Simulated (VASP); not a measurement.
# MoS2: excitons from the Bethe-Salpeter equation, part 2 of 3

What does the electron-hole attraction do to the spectrum of MoS2? The cell has space group P6_3/mmc. The start is a cell from a database of measured crystal structures.

VASP 6.6.1, plane waves and PAW; the level of theory is named at each step.

So far. Step 2 (Ground state): The cell has a gap of 0.872 eV on mesh and path. Spin-orbit coupling is left out, which can shift or reorder these edges. Step 3 (Empty bands): WAVECAR now holds 248 bands for 52 electrons. Its independent-particle dielectric tensor has xx, yy, zz = 16.6, 16.6, 10.0 on this mesh, which isn't tested for convergence in mesh or bands and lacks local fields.

The database entry behind the starting cell differs from later determinations by our own check (about 0.3 % long), so it need not match the best structure at ambient conditions.

**4. G0W0**

This step: G0W0 on PBE, no spin polarisation; plane waves and PAW (Mo_sv_GW, S_GW) (VASP 6.6.1).

One pass of GW corrects the levels to first order, with G and W from the starting orbitals. LWAVE keeps the quasiparticle levels in WAVECAR, and the W files hold the screened interaction for the next step.

Input file INCAR:

```
SYSTEM = MoS2
PREC = Accurate
ENCUT = 370
ISMEAR = 0
SIGMA = 0.01
LREAL = .FALSE.
GGA = PE
NBANDS = 248
ALGO = EVGW0
NELMGW = 1
ENCUTGW = 100
NOMEGA = 48
PRECFOCK = Fast
NBANDSGW = 40
LWAVE = .TRUE.
LCHARG = .FALSE.
```

Input file POSCAR:

```
MoS2
1.0
    3.1690000000      0.0000000000      0.0000000000
   -1.5845000000      2.7444345046      0.0000000000
    0.0000000000      0.0000000000     12.3240000000
Mo S
2 4
Direct
    0.3333333333      0.6666666667      0.2500000000
    0.6666666667      0.3333333333      0.7500000000
    0.3333333333      0.6666666667      0.6230000000
    0.6666666667      0.3333333333      0.1230000000
    0.3333333333      0.6666666667      0.8770000000
    0.6666666667      0.3333333333      0.3770000000
```

Input file KPOINTS:

```
Automatic mesh
0
Gamma
6 6 2
0 0 0
```

PAW data sets: Mo_sv_GW and S_GW (PBE family, release 64).

On the command line:

```bash
$ mpirun -np 8 vasp_std
```

The program printed:

```text
[banner, memory and clock lines left out]
running    8 mpi-ranks, on    1 nodes
 distrk:  each k-point on    8 cores,    1 groups
 distr:  one band on    1 cores,    8 groups

 POSCAR found type information on POSCAR MoS
 POSCAR found :  2 types and       6 ions
 [... a notice as in an earlier step ...]

|                                                                             |
|           W    W    AA    RRRRR   N    N  II  N    N   GGGG   !!!           |
|           W    W   A  A   R    R  NN   N  II  NN   N  G    G  !!!           |
|           W    W  A    A  R    R  N N  N  II  N N  N  G       !!!           |
|           W WW W  AAAAAA  RRRRR   N  N N  II  N  N N  G  GGG   !            |
|           WW  WW  A    A  R   R   N   NN  II  N   NN  G    G                |
|           W    W  A    A  R    R  N    N  II  N    N   GGGG   !!!           |
|                                                                             |
|     The default for ENCUTGWSOFT is different in this version of VASP.       |
|     please manually set ENCUTGWSOFT =100 in the INCAR file.                 |
|                                                                             |

 LDA part: xc-table for (Slater+PW92), standard interpolation
 found WAVECAR, reading the header
 POSCAR, INCAR and KPOINTS ok, starting setup
 FFT: planning ... GRIDC
 FFT: planning ... GRID_SOFT
 FFT: planning ... GRID
 reading WAVECAR
 the WAVECAR file was read successfully
 initial charge from wavefunction
 available memory per node:     61.96 GB, setting MAXMEM to     63445

 The Fermi energy was updated, please check that it is located mid-gap
 values below the HOMO (VB) or above the LUMO (CB) will cause erroneous energies
 E-fermi :   7.9077

 calculate exact exchange contribution
 the WAVEDER file was read successfully
|                                                                             |
|           W    W    AA    RRRRR   N    N  II  N    N   GGGG   !!!           |
|           W    W   A  A   R    R  NN   N  II  NN   N  G    G  !!!           |
|           W    W  A    A  R    R  N N  N  II  N N  N  G       !!!           |
|           W WW W  AAAAAA  RRRRR   N  N N  II  N  N N  G  GGG   !            |
|           WW  WW  A    A  R   R   N   NN  II  N   NN  G    G                |
|           W    W  A    A  R    R  N    N  II  N    N   GGGG   !!!           |
|                                                                             |
|     Automatic setting of frequency mesh for GW failed. Frequency mesh       |
|     properly not suitable for determining QP energies. Consider             |
|     increasing number of kpoints.                                           |
|                                                                             |

energies w=
    0.000    0.000    0.926    0.000    1.847    0.000    2.761    0.000
    3.665    0.000    4.556    0.000    5.431    0.000    6.291    0.000
    7.134    0.000    7.962    0.000    8.775    0.000    9.575    0.000
   10.364    0.000   11.143    0.000   11.915    0.000   12.684    0.000
   13.452    0.000   14.222    0.000   14.997    0.000   15.783    0.000
   16.582    0.000   17.399    0.000   18.239    0.000   19.107    0.000
   20.011    0.000   20.957    0.000   21.954    0.000   23.011    0.000
   24.141    0.000   25.358    0.000   26.679    0.000   28.125    0.000
   29.724    0.000   31.507    0.000   33.521    0.000   35.821    0.000
   38.482    0.000   41.609    0.000   45.346    0.000   49.900    0.000
   55.584    0.000   62.882    0.000   72.598    0.000   86.156    0.000
  106.365    0.000  139.606    0.000  204.205    0.000  382.947    0.000
 responsefunction array rank=     264
 LDA part: xc-table for (Slater+PW92), standard interpolation

 min. memory requirement per mpi rank    310.6 MB, per node   2484.9 MB

 allocating   6 responsefunctions rank=   264
 shmem allocating  48 responsefunctions rank=   264
 response function shared by NCSHMEM nodes    1
 Doing            6  frequencies on each core in blocks of           48
NQ=   1    0.0000    0.0000    0.0000,
|.........|.........|.........|.........|.........|.........|.........|.........
 performed       1108000 updates of chi_q(r,r)
[... 43 lines left out ...]
 performed      20918000 updates of chi_q(r,r)
 total number of BLAS operations      10027.78 Gflops
NQ=  13    0.3333    0.1667    0.5000,
|.........|.........|.........|.........|.........|.........|.........|.........
 performed      23177000 updates of chi_q(r,r)
 total number of BLAS operations      11121.74 Gflops
NQ=  14    0.3333    0.3333    0.5000,
|.........|.........|.........|.........|.........|.........|.........|.........
 performed      24484000 updates of chi_q(r,r)
 total number of BLAS operations      11754.65 Gflops
 resolving degeneracies of screened two electron integrals

 calculate QP shifts <psi_nk| G(iteration)W_0 |psi_nk>: iteration 1
 writing wavefunctions
 entering main loop
```

It took 8.8 min on 8 MPI ranks of Intel Xeon Platinum 8488C (Sapphire Rapids), shared host; peak memory 2.8 GiB; 70 min of CPU time.

Parts of OUTCAR (step 4):

```text
 Found     14 irreducible k-points:

   k-points           NKPTS =     14   k-points in BZ     NKDIM =     72   number of bands    NBANDS=    248

   NELECT =      52.0000    total number of electrons

 E-fermi :   7.9077

 QP shifts <psi_nk| G(iteration)W_0 |psi_nk>: iteration 1
 for sc-GW calculations column KS-energies equals QP-energies in previous step
 and V_xc(KS)=  KS-energies - (<T + V_ion + V_H > + <T+V_H+V_ion>^1  + <V_x>^1)
 k-point   1 :       0.0000    0.0000    0.0000
  band No.  KS-energies  QP-energies   sigma(KS)   V_xc(KS)     V^pw_x(r,r')   Z            occupation Imag(sigma)
    ...
     23       5.3314       5.3296     -16.0746     -16.0721     -17.6885       0.7548       2.0000       0.2473
     24       6.2794       5.9766     -14.1801     -13.7820     -16.1943       0.7605       2.0000       0.2527
     25       6.3184       6.3324     -15.2574     -15.2759     -16.3794       0.7554       2.0000       0.2129
     26       7.4669       7.5741     -16.1320     -16.2747     -16.8259       0.7516       2.0000       0.1387
     27       9.5569      10.2430     -14.7363     -15.6409     -10.9064       0.7584       0.0000      -0.2840
     28       9.5569      10.2430     -14.7363     -15.6409     -10.9064       0.7584       0.0000      -0.2840
     29       9.5846      10.2611     -14.6491     -15.5415     -10.7954       0.7580       0.0000      -0.2866
     30       9.5846      10.2611     -14.6491     -15.5415     -10.7954       0.7580       0.0000      -0.2866
    ...

 k-point   2 :       0.1667   -0.0000    0.0000
  band No.  KS-energies  QP-energies   sigma(KS)   V_xc(KS)     V^pw_x(r,r')   Z            occupation Imag(sigma)
    ...
     23       5.4056       5.1260     -14.2197     -13.8514     -16.2645       0.7592       2.0000       0.2762
     24       6.2787       6.3173     -15.5650     -15.6163     -16.7607       0.7532       2.0000       0.2172
     25       6.3000       6.0158     -14.1764     -13.8024     -16.1584       0.7599       2.0000       0.2470
     26       6.6946       6.7489     -15.6924     -15.7645     -16.7338       0.7538       2.0000       0.1862
     27       8.9511       9.5329     -14.4302     -15.1982     -10.7831       0.7576       0.0000      -0.2660
     28       9.3144       9.9418     -14.8095     -15.6422     -11.1687       0.7535       0.0000      -0.2845
     29       9.3229      10.0450     -14.9762     -15.9247     -10.9788       0.7613       0.0000      -0.2808
     30       9.5195      10.1697     -15.1011     -15.9651     -11.2839       0.7526       0.0000      -0.3109
    ...

 k-point   3 :       0.3333   -0.0000    0.0000
  band No.  KS-energies  QP-energies   sigma(KS)   V_xc(KS)     V^pw_x(r,r')   Z            occupation Imag(sigma)
    ...
     23       5.4230       5.1328     -14.3689     -13.9828     -16.6475       0.7518       2.0000       0.3046
     24       5.5065       5.3599     -15.1585     -14.9645     -17.1387       0.7551       2.0000       0.2732
     25       5.6672       5.6255     -14.9601     -14.9050     -16.3675       0.7581       2.0000       0.2522
     26       5.9237       5.9180     -15.3398     -15.3322     -16.6981       0.7557       2.0000       0.2368
     27       8.8544       9.5129     -15.2157     -16.0891     -11.3738       0.7540       0.0000      -0.2774
     28       8.9523       9.6924     -15.9959     -16.9840     -12.1711       0.7489       0.0000      -0.2820
     29       9.1080       9.8539     -16.0779     -17.0747     -12.2002       0.7483       0.0000      -0.2938
     30       9.5660      10.2899     -15.8367     -16.8022     -11.7526       0.7498       0.0000      -0.3352
    ...

[... 8 parts as in an earlier step ...]

[... 5 further parts left out ...]
```

Numbers from this step:

```
quasiparticle gap on the mesh                 : 1.334 eV
smallest direct quasiparticle gap on the mesh : 2.213 eV
gap of the starting orbitals on the mesh      : 0.8817 eV
```

GW takes the gap from 0.882 to 1.334 eV. Spin-orbit coupling is left out. The value holds for 248 bands, ENCUTGW = 100 eV and this mesh, and isn't shown to be converged in them. VASP warns that the automatic setting of its frequency mesh failed and advises more k points, so the value is in doubt.

**5. BSE, Tamm-Dancoff**

This step: BSE on G0W0 on PBE, no spin polarisation; plane waves and PAW (Mo_sv_GW, S_GW) (VASP 6.6.1).

The Bethe-Salpeter equation adds the screened attraction of electron and hole to the quasiparticle pairs; ANTIRES = 0 leaves out the coupling to antiresonant pairs.

Input file INCAR:

```
SYSTEM = MoS2
PREC = Accurate
ENCUT = 370
ISMEAR = 0
SIGMA = 0.01
LREAL = .FALSE.
GGA = PE
NBANDS = 248
ALGO = BSE
NBANDSO = 5
NBANDSV = 4
OMEGAMAX = 25
NEDOS = 1000
CSHIFT = 0.1
PRECFOCK = Fast
LWAVE = .FALSE.
LCHARG = .FALSE.
ENCUTGW = 100
ANTIRES = 0
```

POSCAR is that of step 4.

KPOINTS is that of step 4.

On the command line:

```bash
$ mpirun -np 8 vasp_std
```

The program printed:

```text
[banner, memory and clock lines left out]
running    8 mpi-ranks, on    1 nodes
 distrk:  each k-point on    8 cores,    1 groups
 distr:  one band on    1 cores,    8 groups

 POSCAR found type information on POSCAR MoS
 POSCAR found :  2 types and       6 ions
|                                                                             |
|           W    W    AA    RRRRR   N    N  II  N    N   GGGG   !!!           |
|           W    W   A  A   R    R  NN   N  II  NN   N  G    G  !!!           |
|           W    W  A    A  R    R  N N  N  II  N N  N  G       !!!           |
|           W WW W  AAAAAA  RRRRR   N  N N  II  N  N N  G  GGG   !            |
|           WW  WW  A    A  R   R   N   NN  II  N   NN  G    G                |
|           W    W  A    A  R    R  N    N  II  N    N   GGGG   !!!           |
|                                                                             |
|     For optimal performance we recommend to set                             |
|       NCORE = 2 up to number-of-cores-per-socket                            |
|     NCORE specifies how many cores store one orbital (NPAR=cpu/NCORE).      |
|     This setting can greatly improve the performance of VASP for DFT.       |
|     The default, NCORE=1 might be grossly inefficient on modern             |
|     multi-core architectures or massively parallel machines. Do your [...]  |
|     Unfortunately you need to use the default for GW and RPA                |
|     calculations (for HF NCORE is supported but not extensively tested      |
|     yet).                                                                   |
|                                                                             |

|                                                                             |
|           W    W    AA    RRRRR   N    N  II  N    N   GGGG   !!!           |
|           W    W   A  A   R    R  NN   N  II  NN   N  G    G  !!!           |
|           W    W  A    A  R    R  N N  N  II  N N  N  G       !!!           |
|           W WW W  AAAAAA  RRRRR   N  N N  II  N  N N  G  GGG   !            |
|           WW  WW  A    A  R   R   N   NN  II  N   NN  G    G                |
|           W    W  A    A  R    R  N    N  II  N    N   GGGG   !!!           |
|                                                                             |
|     The default for ENCUTGWSOFT is different in this version of VASP.       |
|     please manually set ENCUTGWSOFT =100 in the INCAR file.                 |
|                                                                             |

 LDA part: xc-table for (Slater+PW92), standard interpolation
 found WAVECAR, reading the header
 POSCAR, INCAR and KPOINTS ok, starting setup
 FFT: planning ... GRIDC
 FFT: planning ... GRID_SOFT
 FFT: planning ... GRID
 reading WAVECAR
 the WAVECAR file was read successfully
 initial charge from wavefunction
 available memory per node:     64.80 GB, setting MAXMEM to     66358

 The Fermi energy was updated, please check that it is located mid-gap
 values below the HOMO (VB) or above the LUMO (CB) will cause erroneous energies
 E-fermi :   8.2410

 the WAVEDER file was read successfully
 responsefunction array rank=     264

 min. memory requirement per mpi rank    194.7 MB, per node   1557.6 MB

 Doing            0  frequencies on each core in blocks of            0
 Found all WFULLXXXX.tmp files
 reading now WFULL0001.tmp
 reading now WFULL0002.tmp
 reading now WFULL0003.tmp
 reading now WFULL0004.tmp
 reading now WFULL0005.tmp
 reading now WFULL0006.tmp
 reading now WFULL0007.tmp
 reading now WFULL0008.tmp
 reading now WFULL0009.tmp
 reading now WFULL0010.tmp
 reading now WFULL0011.tmp
 reading now WFULL0012.tmp
 reading now WFULL0013.tmp
 reading now WFULL0014.tmp
 parallelization over k-points
 Using distributed matrix
 Using distributed eigensolver
 allocating two-electron 4 orbital integral table    5    4    5    4
 BSE setting up matrix
 available memory per node:     64.63 GB, setting MAXMEM to     66184
 Calculate matrix elements of the BSE Hamiltonian:
 Workload is divided into blocks of two-electron 4 orbital integrals computed in
  parallel.
 Each block/integral has dimensions  of (   5,   4,   5,   4) orbitals
 Total number of blocks/integrals:                 2628
 Number of spins:                                     1
 Number of kpoints:                                  72
 Spin channel:                                        1
  Number of blocks of unoccupied bands:               1
  Number of blocks of occupied bands:                 1
 Number of rows/columns of blocks:                   72

                                                        Time (sec)
               Integrals                 Ranks       Real         CPU
  [         1 -        576/      2628]     8         1.55        0.00
  [       577 -       1152/      2628]     8         3.11        0.00
  [      1153 -       1728/      2628]     8         4.70        0.00
  [      1729 -       2304/      2628]     8         6.27        0.00
  [      2305 -       2592/      2628]     8         7.05        0.00
  [      2593 -       2628/      2628]     8         7.24        0.00

 BSE redistributing all elements
 BSE diagonalizing matrix PDSYEVX_ZHEEVX_DESC
 BSE calculating oscillator strength
```

The job ended after 9.6 s (8 MPI ranks; peak memory 2.8 GiB; 73 s of CPU time).

OUTCAR, selected parts (step 5):

```text
   NELECT =      52.0000    total number of electrons

 E-fermi :   8.2410

[... 9 parts as in an earlier step ...]

[... 1 further part left out ...]
```

This step gave:

- lowest excitation: 1.966 eV

The imaginary dielectric function has structure finer than the step of the table below, so its rows give means over 1 eV, whole bins alone (the curve runs from 0 to 25 eV). Peaks (eV: height): xx 2.0: 15.9, 2.9: 27.0, 3.6: 20.1; yy 2.0: 15.9, 2.9: 27.0, 3.6: 20.0; zz 3.1: 6.51, 3.9: 3.93, 4.2: 3.68, 5.5: 5.08, 6.3: 6.21.

From 5 filled and 4 empty bands alone, without any pair above OMEGAMAX = 25 eV, so strength is missing wherever others contribute; lines are broadened by CSHIFT, which also makes the tail under the first line. Table of imaginary dielectric function by photon energy; means over each step:

```csv
photon energy (eV),xx,yy,zz
1,0.399,0.399,0.0345
2,6.21,6.21,0.184
3,16.9,16.9,3.55
4,11.7,11.7,2.53
5,3.55,3.56,2.24
6,1.71,1.77,3.18
7,0.236,0.267,0.530
8,0.0684,0.0697,0.0646
9,0.0394,0.0398,0.0254
10,0.0257,0.0259,0.0145
11,0.0179,0.0181,0.00935
12,0.0131,0.0132,0.00649
13,0.00996,0.01000,0.00475
14,0.00773,0.00779,0.00359
15,0.00614,0.00619,0.00280
16,0.00497,0.00500,0.00223
17,0.00408,0.00411,0.00181
18,0.00340,0.00342,0.00149
19,0.00287,0.00288,0.00124
20,0.00243,0.00245,0.00105
21,0.00209,0.00210,9.0e-4
22,0.00180,0.00181,7.6e-4
23,0.00157,0.00158,6.6e-4
24,0.00137,0.00138,5.9e-4
```

Some of the lowest 40 states alone, with states under 2.5 meV apart joined, scaled to the strongest line shown. Lines of the exciton spectrum (strongest = 100):

```csv
position (eV),lines merged,oscillator strength
1.966,4,100
2.166,4,10
2.196,4,0.0
2.308,4,0.7
2.483,2,0.0
2.500,2,0.0
2.599,2,0.0
2.612,2,11
2.622,1,0.0
2.652,2,0.0
2.656,3,14
2.667,1,0.0
2.679,1,0.0
2.699,5,47
2.715,1,0.0
```

The lowest excitation lies at 1.966 eV, -247 meV against the direct gap of these orbitals, a distance that this coarse mesh makes far too large. Peak heights aren't converged with the mesh, least of all at the onset.

**Going back to the frequency grid**

One thing was left open. The log of the run of step 4 says:

```text
|     Automatic setting of frequency mesh for GW failed. Frequency mesh       |
|     properly not suitable for determining QP energies. Consider             |
|     increasing number of kpoints.                                           |
```

The input set NOMEGA = 48 and nothing else about the grid, which reaches 383 eV with a spacing of 0.79 eV near 10 eV. Its first step, 0.93 eV, is too large beside a starting gap of 0.88 eV. The warning suggests more k points, but the grid itself can be refined on the same mesh. A coarse grid also brings a wide broadening, because the default CSHIFT goes as OMEGAMAX/NOMEGA, and that shifts the quasiparticle levels.

The rerun takes more frequencies, sets the end of the grid's dense part (OMEGAMAX), and fixes CSHIFT so that grid and broadening can be tested one at a time. After a fresh ground state and empty bands, the GW step runs with these changes:

```diff
-NOMEGA = 48
+NOMEGA = 384
+KPAR = 2
+MAXMEM = 1400
+OMEGAMAX = 30
+CSHIFT = 0.2
```

MAXMEM only caps each rank's memory and KPAR shares the k points among the ranks. Started by `mpirun -np 16 vasp_std`, it gives these band edges in OUTCAR:

```text
 k-point   1 :       0.0000    0.0000    0.0000
  band No.  KS-energies  QP-energies   sigma(KS)   V_xc(KS)     V^pw_x(r,r')   Z            occupation Imag(sigma)
    ...
     26       7.4669       7.6106     -16.0808     -16.2747     -16.8259       0.7414       2.0000       0.0195
    ...
 k-point   5 :       0.1667    0.1667    0.0000
  band No.  KS-energies  QP-energies   sigma(KS)   V_xc(KS)     V^pw_x(r,r')   Z            occupation Imag(sigma)
    ...
     27       8.3486       8.8122     -14.3994     -15.0181     -10.8220       0.7493       0.0000      -0.0356
```

All runs of the test:

| run | NOMEGA | OMEGAMAX (eV) | CSHIFT (eV) | spacing near 10 eV (eV) | grid warning | gap (eV) | wall time |
| --- | --- | --- | --- | --- | --- | --- | --- |
| first run | 48 | default | default | 0.79 | yes | 1.334 | 8.8 min |
| the same again | 48 | default | default | 0.79 | yes | 1.334 | 7.7 min |
| test | 192 | 30 | 0.4 | 0.31 | no | 1.214 | 7.7 min |
| test | 192 | 30 | 0.2 | 0.31 | no | 1.202 | 7.4 min |
| rerun | 384 | 30 | 0.2 | 0.15 | no | 1.202 | 7.8 min |

Doubling the grid from 192 to 384 points moves the gap by 1 meV, and the warning is gone. Halving the broadening from 0.4 to 0.2 eV moves it by 12 meV. So the frequency integration is now good to about 0.02 eV. Differences are taken before rounding. The first run was on 8 MPI ranks of Intel Xeon Platinum 8488C (Sapphire Rapids), shared host. The new runs used another build of VASP 6.6.1, on 16 MPI ranks of AMD EPYC (Zen 3) in a virtual machine, shared host.

The Bethe-Salpeter steps read the quasiparticle levels and the screening, so they were run again on the new ones:

| step | lowest excitation, first (eV) | rerun (eV) | below the direct gap, first (eV) | below it, rerun (eV) | wall time |
| --- | --- | --- | --- | --- | --- |
| BSE, Tamm-Dancoff | 1.966 | 1.869 | 0.247 | 0.217 | 9.6 s → 14 s |

The quasiparticle gap on this mesh is 1.20 eV, not 1.33 eV: the first grid put it 0.13 eV (11 %) too high. The GW correction to the starting gap is +0.32 eV in place of +0.45 eV. The smallest direct gap goes from 2.21 to 2.09 eV. Anything else that rests on VASP's first quasiparticle levels still carries the first grid's error. Convergence in the bands, the response cutoff and the k mesh is a separate matter, which this test doesn't settle.

(Part 2 of 3 ends here.)

[Lines on the potential files, build, host, timing and source positions are cut from VASP's logs without a mark.]

[Logs are printed without paths, hosts, clocks, repeated set-up lines and the standing remarks that a program may print on its own settings, such as how far it seeks lower states.]

[Hosts, paths, dates, database ids (printed as entryN), source tags and the programs' standing remarks are cut or masked in the printed files.]

[Pressures printed for these runs are not shown converged in the cutoff: they can be off by several GPa and have the wrong sign.]
